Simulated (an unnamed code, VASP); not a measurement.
**GaSb in two plane-wave programs**

Aim: how closely do two programs agree when they are given the same cell, functional and k mesh? The cell is taken from a series of runs on this material, whose earlier steps may have relaxed, scaled, displaced or heated it; both programs get it as it stands.

Main program and level: unnamed code; plane waves, with VASP 6.6.1 beside it; G0W0 gap at PBE0 form with 35 % exact exchange.

## 1. The starting structure

Symmetry: F-43m, No. 216, cubic system. Conventional cell: a = 6.118 Å, b = 6.118 Å, c = 6.118 Å, α = 90.00°, β = 90.00°, γ = 90.00°. Nearest to Ga lie 4 Sb at 2.65 Å. Nearest to Sb lie 4 Ga at 2.65 Å. Farther neighbours are not listed.

## 2. VASP: G0W0 gap, PBE0 form with 35 % exact exchange

Quasiparticle shifts depend on high empty states and on the cores, so they are the hardest test of two PAW sets.

Lines of VASP's logs that name or quote its potential files are left out.

The run reads the wave functions of an earlier VASP run, which isn't shown here.

The input, INCAR:

```
SYSTEM = GaSb
PREC = Accurate
ENCUT = 430
ISMEAR = 0
SIGMA = 0.01
LREAL = .FALSE.
LHFCALC = .TRUE.
AEXX = 0.25
GGA = PE
LASPH = .TRUE.
NBANDS = 256
PRECFOCK = Fast
ALGO = EVGW0
NELMGW = 1
ENCUTGW = 150
NOMEGA = 64
NBANDSGW = 24
LWAVE = .FALSE.
LCHARG = .FALSE.
```

The input, POSCAR:

```
GaSb
1.0
    0.0000000000      3.0590000000      3.0590000000
    3.0590000000      0.0000000000      3.0590000000
    3.0590000000      3.0590000000      0.0000000000
Ga Sb
1 1
Direct
    0.0000000000      0.0000000000      0.0000000000
    0.2500000000      0.2500000000      0.2500000000
```

The input, KPOINTS:

```
Automatic mesh
0
Gamma
6 6 6
0 0 0
```

PAW data sets: Ga_d_GW and Sb_d_GW (PBE family, release 64).

Command:

```bash
mpirun -np 8 vasp_std
```

Numbers of over 12 decimals in the logs are rounded to 6 here.

Log:

```text
[banner, memory and clock lines left out]
running    8 mpi-ranks, on    1 nodes
 distrk:  each k-point on    8 cores,    1 groups
 distr:  one band on    1 cores,    8 groups

 POSCAR found type information on POSCAR GaSb
 POSCAR found :  2 types and       2 ions
|                                                                             |
|           W    W    AA    RRRRR   N    N  II  N    N   GGGG   !!!           |
|           W    W   A  A   R    R  NN   N  II  NN   N  G    G  !!!           |
|           W    W  A    A  R    R  N N  N  II  N N  N  G       !!!           |
|           W WW W  AAAAAA  RRRRR   N  N N  II  N  N N  G  GGG   !            |
|           WW  WW  A    A  R   R   N   NN  II  N   NN  G    G                |
|           W    W  A    A  R    R  N    N  II  N    N   GGGG   !!!           |
|                                                                             |
|     For optimal performance we recommend to set                             |
|       NCORE = 2 up to number-of-cores-per-socket                            |
|     NCORE specifies how many cores store one orbital (NPAR=cpu/NCORE).      |
|     This setting can greatly improve the performance of VASP for DFT.       |
|     The default, NCORE=1 might be grossly inefficient on modern             |
|     multi-core architectures or massively parallel machines. Do your [...]  |
|     Unfortunately you need to use the default for GW and RPA                |
|     calculations (for HF NCORE is supported but not extensively tested      |
|     yet).                                                                   |
|                                                                             |

|                                                                             |
|           W    W    AA    RRRRR   N    N  II  N    N   GGGG   !!!           |
|           W    W   A  A   R    R  NN   N  II  NN   N  G    G  !!!           |
|           W    W  A    A  R    R  N N  N  II  N N  N  G       !!!           |
|           W WW W  AAAAAA  RRRRR   N  N N  II  N  N N  G  GGG   !            |
|           WW  WW  A    A  R   R   N   NN  II  N   NN  G    G                |
|           W    W  A    A  R    R  N    N  II  N    N   GGGG   !!!           |
|                                                                             |
|     The default for ENCUTGWSOFT is different in this version of VASP.       |
|     please manually set ENCUTGWSOFT =150 in the INCAR file.                 |
|                                                                             |

 LDA part: xc-table for (Slater+PW92), standard interpolation
 found WAVECAR, reading the header
 POSCAR, INCAR and KPOINTS ok, starting setup
 FFT: planning ... GRIDC
 FFT: planning ... GRID_SOFT
 FFT: planning ... GRID
 reading WAVECAR
 the WAVECAR file was read successfully
 initial charge from wavefunction

 The Fermi energy was updated, please check that it is located mid-gap
 values below the HOMO (VB) or above the LUMO (CB) will cause erroneous energies
 E-fermi :   3.8478

 calculate exact exchange contribution
 the WAVEDER file was read successfully
energies w=
    0.000    0.000    0.607    0.000    1.212    0.000    1.815    0.000
    2.414    0.000    3.008    0.000    3.596    0.000    4.177    0.000
    4.751    0.000    5.317    0.000    5.876    0.000    6.427    0.000
    6.970    0.000    7.506    0.000    8.036    0.000    8.559    0.000
    9.077    0.000    9.590    0.000   10.099    0.000   10.605    0.000
   11.109    0.000   11.612    0.000   12.115    0.000   12.620    0.000
   13.127    0.000   13.637    0.000   14.153    0.000   14.676    0.000
   15.206    0.000   15.747    0.000   16.299    0.000   16.865    0.000
   17.446    0.000   18.046    0.000   18.667    0.000   19.311    0.000
   19.983    0.000   20.686    0.000   21.424    0.000   22.203    0.000
   23.027    0.000   23.904    0.000   24.841    0.000   25.848    0.000
   26.935    0.000   28.115    0.000   29.403    0.000   30.819    0.000
   32.385    0.000   34.131    0.000   36.093    0.000   38.315    0.000
   40.860    0.000   43.804    0.000   47.252    0.000   51.349    0.000
   56.299    0.000   62.399    0.000   70.099    0.000   80.116    0.000
   93.666    0.000  112.989    0.000  142.719    0.000  194.236    0.000
 responsefunction array rank=     264
 LDA part: xc-table for (Slater+PW92), standard interpolation

 allocating   8 responsefunctions rank=   264
 shmem allocating  64 responsefunctions rank=   264
 response function shared by NCSHMEM nodes    1
 Doing            8  frequencies on each core in blocks of           64
NQ=   1    0.0000    0.0000    0.0000,
|.........|.........|.........|.........|.........|.........|.........|.........
 performed       1660000 updates of chi_q(r,r)
 total number of BLAS operations        890.96 Gflops
NQ=   2    0.1667    0.0000    0.0000,
|.........|.........|.........|.........|.........|.........|.........|.........
 performed       4155000 updates of chi_q(r,r)
 total number of BLAS operations       2021.94 Gflops
NQ=   3    0.3333    0.0000    0.0000,
|.........|.........|.........|.........|.........|.........|.........|.........
 performed       6650000 updates of chi_q(r,r)
 total number of BLAS operations       3096.61 Gflops
NQ=   4    0.5000    0.0000    0.0000,
|.........|.........|.........|.........|.........|.........|.........|.........
 performed       8850000 updates of chi_q(r,r)
 total number of BLAS operations       4127.76 Gflops
NQ=   5    0.1667    0.1667    0.0000,
|.........|.........|.........|.........|.........|.........|.........|.........
 performed      11345000 updates of chi_q(r,r)
 total number of BLAS operations       5297.07 Gflops
NQ=   6    0.3333    0.1667    0.0000,
|.........|.........|.........|.........|.........|.........|.........|.........
 performed      14897000 updates of chi_q(r,r)
 total number of BLAS operations       6893.43 Gflops
NQ=   7    0.5000    0.1667    0.0000,
|.........|.........|.........|.........|.........|.........|.........|.........
 performed      18449000 updates of chi_q(r,r)
 total number of BLAS operations       8544.13 Gflops
NQ=   8   -0.3333    0.1667    0.0000,
|.........|.........|.........|.........|.........|.........|.........|.........
 performed      22001000 updates of chi_q(r,r)
 total number of BLAS operations      10236.18 Gflops
NQ=   9   -0.1667    0.1667    0.0000,
|.........|.........|.........|.........|.........|.........|.........|.........
 performed      25160000 updates of chi_q(r,r)
 total number of BLAS operations      11643.89 Gflops
NQ=  10    0.3333    0.3333    0.0000,
|.........|.........|.........|.........|.........|.........|.........|.........
 performed      27655000 updates of chi_q(r,r)
 total number of BLAS operations      12774.87 Gflops
NQ=  11    0.5000    0.3333    0.0000,
|.........|.........|.........|.........|.........|.........|.........|.........
 performed      31207000 updates of chi_q(r,r)
 total number of BLAS operations      14344.40 Gflops
NQ=  12   -0.3333    0.3333    0.0000,
|.........|.........|.........|.........|.........|.........|.........|.........
 performed      34366000 updates of chi_q(r,r)
 total number of BLAS operations      15752.11 Gflops
NQ=  13    0.5000    0.5000    0.0000,
|.........|.........|.........|.........|.........|.........|.........|.........
 performed      36394000 updates of chi_q(r,r)
 total number of BLAS operations      16610.72 Gflops
NQ=  14    0.5000    0.3333    0.1667,
|.........|.........|.........|.........|.........|.........|.........|.........
 performed      40315000 updates of chi_q(r,r)
 total number of BLAS operations      18372.73 Gflops
NQ=  15   -0.3333    0.3333    0.1667,
|.........|.........|.........|.........|.........|.........|.........|.........
 performed      44039000 updates of chi_q(r,r)
 total number of BLAS operations      20060.54 Gflops
NQ=  16   -0.3333    0.5000    0.1667,
|.........|.........|.........|.........|.........|.........|.........|.........
 performed      47210000 updates of chi_q(r,r)
 total number of BLAS operations      21497.78 Gflops
 resolving degeneracies of screened two electron integrals

 calculate QP shifts <psi_nk| G(iteration)W_0 |psi_nk>: iteration 1
 entering main loop
```

Parts of OUTCAR (step 2):

```text
ion  position               nearest neighbor table
   1  0.000  0.000  0.000-   2 2.65   2 2.65   2 2.65   2 2.65
   2  0.250  0.250  0.250-   1 2.65   1 2.65   1 2.65   1 2.65

  LATTYP: Found a face centered cubic cell.
 ALAT       =     6.1180000000

 Subroutine GETGRP returns: Found 24 space group operations
 (whereof 24 operations were pure point group operations)

The static configuration has the point symmetry T_d .

 Found     16 irreducible k-points:

   k-points           NKPTS =     16   k-points in BZ     NKDIM =    216   number of bands    NBANDS=    256

   dimension x,y,z NGX =    30 NGY =   30 NGZ =   30
   dimension x,y,z NGXF=    60 NGYF=   60 NGZF=   60

   ENCUT  =  430.0 eV  31.60 Ry    5.62 a.u.   7.31  7.31  7.31*2*pi/ulx,y,z

   NELECT =      28.0000    total number of electrons

  energy-cutoff  :      430.00
  volume of cell :       57.25
      direct lattice vectors                 reciprocal lattice vectors
     0.000000000  3.059000000  3.059000000    -0.163452109  0.163452109  0.163452109
     3.059000000  0.000000000  3.059000000     0.163452109 -0.163452109  0.163452109
     3.059000000  3.059000000  0.000000000     0.163452109  0.163452109 -0.163452109

 k-points in reciprocal lattice and weights: Automatic mesh
   0.00000000  0.00000000  0.00000000       0.005
   0.16666667  0.00000000  0.00000000       0.037
   0.33333333  0.00000000  0.00000000       0.037
   0.50000000  0.00000000  0.00000000       0.019
   0.16666667  0.16666667  0.00000000       0.028
   0.33333333  0.16666667  0.00000000       0.111
   0.50000000  0.16666667  0.00000000       0.111
  -0.33333333  0.16666667  0.00000000       0.111
  -0.16666667  0.16666667  0.00000000       0.056
[...]
-0.33333333  0.33333333  0.16666667       0.111
  -0.33333333  0.50000000  0.16666667       0.056

 E-fermi :   3.8478

 QP shifts <psi_nk| G(iteration)W_0 |psi_nk>: iteration 1
 for sc-GW calculations column KS-energies equals QP-energies in previous step
 and V_xc(KS)=  KS-energies - (<T + V_ion + V_H > + <T+V_H+V_ion>^1  + <V_x>^1)
 k-point   1 :       0.0000    0.0000    0.0000
  band No.  KS-energies  QP-energies   sigma(KS)   V_xc(KS)     V^pw_x(r,r')   Z            occupation Imag(sigma)
    ...
     11      -9.5918      -9.0193     -12.0888     -12.9207     -17.2445       0.6881       2.0000       0.7825
     12       3.1382       3.0954     -12.3041     -12.2505     -12.8098       0.7978       2.0000       0.0656
     13       3.1382       3.0954     -12.3041     -12.2505     -12.8098       0.7978       2.0000       0.0656
     14       3.1382       3.0954     -12.3041     -12.2505     -12.8098       0.7978       2.0000       0.0656
     15       4.5574       4.3882     -11.5297     -11.3184      -7.8629       0.8010       0.0000      -0.0649
     16       7.2293       6.8451      -9.6258      -9.1384      -5.7423       0.7884       0.0000      -0.1090
     17       7.2293       6.8451      -9.6258      -9.1384      -5.7423       0.7884       0.0000      -0.1090
     18       7.2293       6.8451      -9.6258      -9.1384      -5.7423       0.7884       0.0000      -0.1090
    ...

 k-point   2 :       0.1667    0.0000    0.0000
  band No.  KS-energies  QP-energies   sigma(KS)   V_xc(KS)     V^pw_x(r,r')   Z            occupation Imag(sigma)
    ...
     11      -9.2797      -8.7186     -12.1601     -12.9684     -17.2034       0.6941       2.0000       0.7659
     12       0.3156       0.4028     -11.9534     -12.0655     -13.0712       0.7776       2.0000       0.1070
     13       2.7078       2.6718     -12.0889     -12.0437     -12.6870       0.7964       2.0000       0.0684
     14       2.7078       2.6718     -12.0889     -12.0437     -12.6870       0.7964       2.0000       0.0684
     15       5.4419       5.1741     -10.5560     -10.2202      -6.9249       0.7974       0.0000      -0.0793
     16       7.8160       7.4152      -9.7827      -9.2717      -5.7464       0.7842       0.0000      -0.1189
     17       7.8160       7.4152      -9.7827      -9.2717      -5.7464       0.7842       0.0000      -0.1189
     18       8.4962       8.0736     -10.1314      -9.5919      -5.9000       0.7834       0.0000      -0.1301
    ...

 k-point   3 :       0.3333    0.0000    0.0000
  band No.  KS-energies  QP-energies   sigma(KS)   V_xc(KS)     V^pw_x(r,r')   Z            occupation Imag(sigma)
    ...
     11      -8.4415      -7.9135     -12.4067     -13.1527     -17.1372       0.7077       2.0000       0.7055
     12      -2.5470      -2.3183     -11.5791     -11.8857     -14.0000       0.7458       2.0000       0.2333
     13       2.0998       2.0764     -11.9290     -11.8994     -12.7303       0.7908       2.0000       0.0757
     14       2.0998       2.0764     -11.9290     -11.8994     -12.7303       0.7908       2.0000       0.0757
     15       4.9820       4.6968     -10.1383      -9.7821      -6.6099       0.8007       0.0000      -0.0782
     16       8.2908       7.8643      -9.4768      -8.9319      -5.3214       0.7828       0.0000      -0.1293
     17       8.2908       7.8643      -9.4768      -8.9319      -5.3214       0.7828       0.0000      -0.1293
     18      11.1476      10.5352      -8.7754      -7.9813      -3.8309       0.7713       0.0000      -0.2329
    ...

 k-point   4 :       0.5000    0.0000    0.0000
  band No.  KS-energies  QP-energies   sigma(KS)   V_xc(KS)     V^pw_x(r,r')   Z            occupation Imag(sigma)
    ...
     11      -7.7744      -7.2757     -12.7362     -13.4313     -17.2012       0.7174       2.0000       0.6442
     12      -3.9120      -3.6052     -11.1941     -11.6121     -14.2288       0.7342       2.0000       0.3387
     13       1.8638       1.8451     -11.8923     -11.8686     -12.7794       0.7886       2.0000       0.0789
     14       1.8638       1.8451     -11.8923     -11.8686     -12.7794       0.7886       2.0000       0.0789
     15       4.7746       4.4885     -10.1139      -9.7574      -6.6341       0.8025       0.0000      -0.0766
     16       8.2548       7.8217      -9.2375      -8.6856      -5.1168       0.7848       0.0000      -0.1281
     17       8.2548       7.8217      -9.2375      -8.6856      -5.1168       0.7848       0.0000      -0.1281
     18      11.0235      10.3360      -6.9863      -6.1057      -2.2302       0.7809       0.0000      -0.2120
    ...

[... 4 further parts left out ...]
```

## Correction: the share of exact exchange, and the frequency grid

The two programs did not start from the same functional. The comparison was meant to have 35 % exact exchange, as the headings say and as the unnamed code was given, but the INCAR of VASP's run of step 2 has AEXX = 0.25. That is a valid input, so VASP had no reason to object, and the first comparison says nothing about the programs. The ground state, the empty bands and the GW step all have to be run again with the right share.

The frequency grid is coarse too. NOMEGA = 64 has to cover frequencies up to 194 eV, and near 10 eV its points are 0.51 eV apart. Unless CSHIFT is set, fewer frequencies also mean a wider broadening of the response, and a wide broadening shifts the quasiparticle levels.

The rerun takes more frequencies, sets the end of the grid's dense part (OMEGAMAX), and fixes CSHIFT so that grid and broadening can be tested one at a time. After a fresh ground state and empty bands, the GW step runs with these changes:

```diff
-AEXX = 0.25
+AEXX = 0.35
-NOMEGA = 64
+NOMEGA = 384
+MAXMEM = 1400
+OMEGAMAX = 30
+CSHIFT = 0.2
```

MAXMEM only caps each rank's memory. Started by `mpirun -np 32 vasp_std`, it gives these band edges in OUTCAR:

```text
 k-point   1 :       0.0000    0.0000    0.0000
  band No.  KS-energies  QP-energies   sigma(KS)   V_xc(KS)     V^pw_x(r,r')   Z            occupation Imag(sigma)
    ...
     14       2.8578       3.0214     -12.3130     -12.5148     -12.8459       0.8108       2.0000      -0.0029
     15       4.8930       4.5197     -11.4006     -10.9418      -7.6927       0.8135       0.0000      -0.0578
```

One finer run alone wouldn't show convergence, so it is part of a series:

| run | NOMEGA | OMEGAMAX (eV) | CSHIFT (eV) | spacing near 10 eV (eV) | gap (eV) |
| --- | --- | --- | --- | --- | --- |
| first run | 64 | default | default | 0.51 | 1.293 |
| with AEXX mended | 64 | default | default | 0.72 | 1.510 |
| test | 192 | 30 | 0.4 | 0.30 | 1.508 |
| test | 192 | 30 | 0.2 | 0.30 | 1.498 |
| rerun | 384 | 30 | 0.2 | 0.15 | 1.498 |

Doubling the grid from 192 to 384 points moves the gap by under 1 meV. Halving the broadening from 0.4 to 0.2 eV moves it by 9 meV. So the frequency integration is now good to about 0.02 eV. Differences are taken before rounding. The first run was on 8 MPI ranks of Intel Xeon 6975P-C (Granite Rapids), shared host. The new runs used another build of VASP 6.6.1, on 32 MPI ranks of AMD EPYC (Zen 4) in a virtual machine, shared host.

The quasiparticle gap on this mesh is 1.50 eV, not 1.29 eV: the first set-up put it 0.21 eV (14 %) too low. The reruns keep the bands, response cutoff and k mesh of the first, so they say nothing about convergence in those.

(Continued in part 2 of 2.)

[Lines on the potential files, build, host, timing and source positions are cut from VASP's logs without a mark.]

[Logs are printed without paths, hosts, clocks, repeated set-up lines and the standing remarks that a program may print on its own settings, such as how far it seeks lower states.]

[Hosts, paths, dates, database ids (printed as entryN), source tags and the programs' standing remarks are cut or masked in the printed files.]
